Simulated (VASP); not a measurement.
Crystal: HfAs3.

```
CELL_PARAMETERS angstrom
5.53846 0.00000 0.00000
0.00000 5.53846 0.00000
0.00000 0.00000 5.53846
ATOMIC_POSITIONS crystal
Hf 0.00000 0.00000 0.00000
Hf 0.50000 0.50000 0.50000
As 0.00000 0.50000 0.25000
As 0.00000 0.50000 0.75000
As 0.25000 0.00000 0.50000
As 0.75000 0.00000 0.50000
As 0.50000 0.75000 0.00000
As 0.50000 0.25000 0.00000
```

```yaml
Program: VASP 6.6.1
Task: relaxation of cell and atoms
Functional: r2SCAN
Potentials_or_basis: VASP PAW PBE potentials, release 64 (Hf_pv, As)
Cutoff: 550 eV
k_mesh: 4 × 4 × 4
Occupations: gaussian, width 0.1 eV
Spin: no spin polarisation
```

At the start: pressure -11.2 GPa; volume 21.24 Å³/atom.

Question: Where does the relaxation end?

Answer: Over 3 steps the energy falls by 105.7 meV/atom and the volume is 18.58 Å³/atom (-12.5 %); space group Pm-3n (No. 223, to 0.1 Å) before and after.

The path:
```
step  energy change (eV)  largest force (eV/Å)  pressure (GPa)  volume (Å³)
   1              0.0000                0.0000          -11.19       169.89
   2             -0.4219                0.0000           11.61       135.96
   3             -0.8453                0.0000           -0.10       148.62
```

Final structure:
```
Hf As
1.0
     5.29693    0.00000    0.00000
     0.00000    5.29693    0.00000
     0.00000    0.00000    5.29693
Hf As
2 6
Direct
  0.00000 0.00000 0.00000
  0.50000 0.50000 0.50000
  0.00000 0.50000 0.25000
  0.00000 0.50000 0.75000
  0.25000 0.00000 0.50000
  0.75000 0.00000 0.50000
  0.50000 0.75000 0.00000
  0.50000 0.25000 0.00000
```

Caveat: the highest band isn't always empty, so the run may have too few bands; the PAW data sets were made with another functional, which shifts forces and pressure a little.

Run time: the r2SCAN cell relaxation behind this (8 atoms in its input) took 20 min (wall time) on one MPI rank of virtual AMD Turin. Command: `mpirun -np 1 vasp_std > vasp.out`. The host was shared with other jobs, which can slow a run.

Follow-up:

The output of the VASP run above holds a warning:

```
Your highest band is occupied at some k-points! Unless you are
performing a calculation for an insulator or semiconductor, without
unoccupied bands, you have included TOO FEW BANDS!! Please increase
the parameter NBANDS in file INCAR to ensure that the highest band
is unoccupied at all k-points. It is always recommended to include
a few unoccupied bands to accelerate the convergence of
molecular-dynamics runs (even for insulators or semiconductors),
since the presence of unoccupied bands improves wavefunction
prediction and helps to suppress 'band-crossings'.
```

With 30 bands the highest one wasn't always empty. A run without an empty band can't tell whether further states should be occupied, and if they should, its results are off.

The run was repeated with this line in the INCAR, all else as before:

```
NBANDS = 42
```

The warning no longer appears.

|  | first run | second run |
| --- | --- | --- |
| relaxed volume per atom (Å³) | 18.58 | 18.58 |
| relaxed length of the first cell vector (Å) | 5.297 | 5.297 |

Here the values hardly move, which could only be known by checking.

Both runs used VASP 6.6.1, the later one in a build with local bug fixes. The second took 9.8 min on one core of an Intel Xeon 6975P-C, on a shared host.
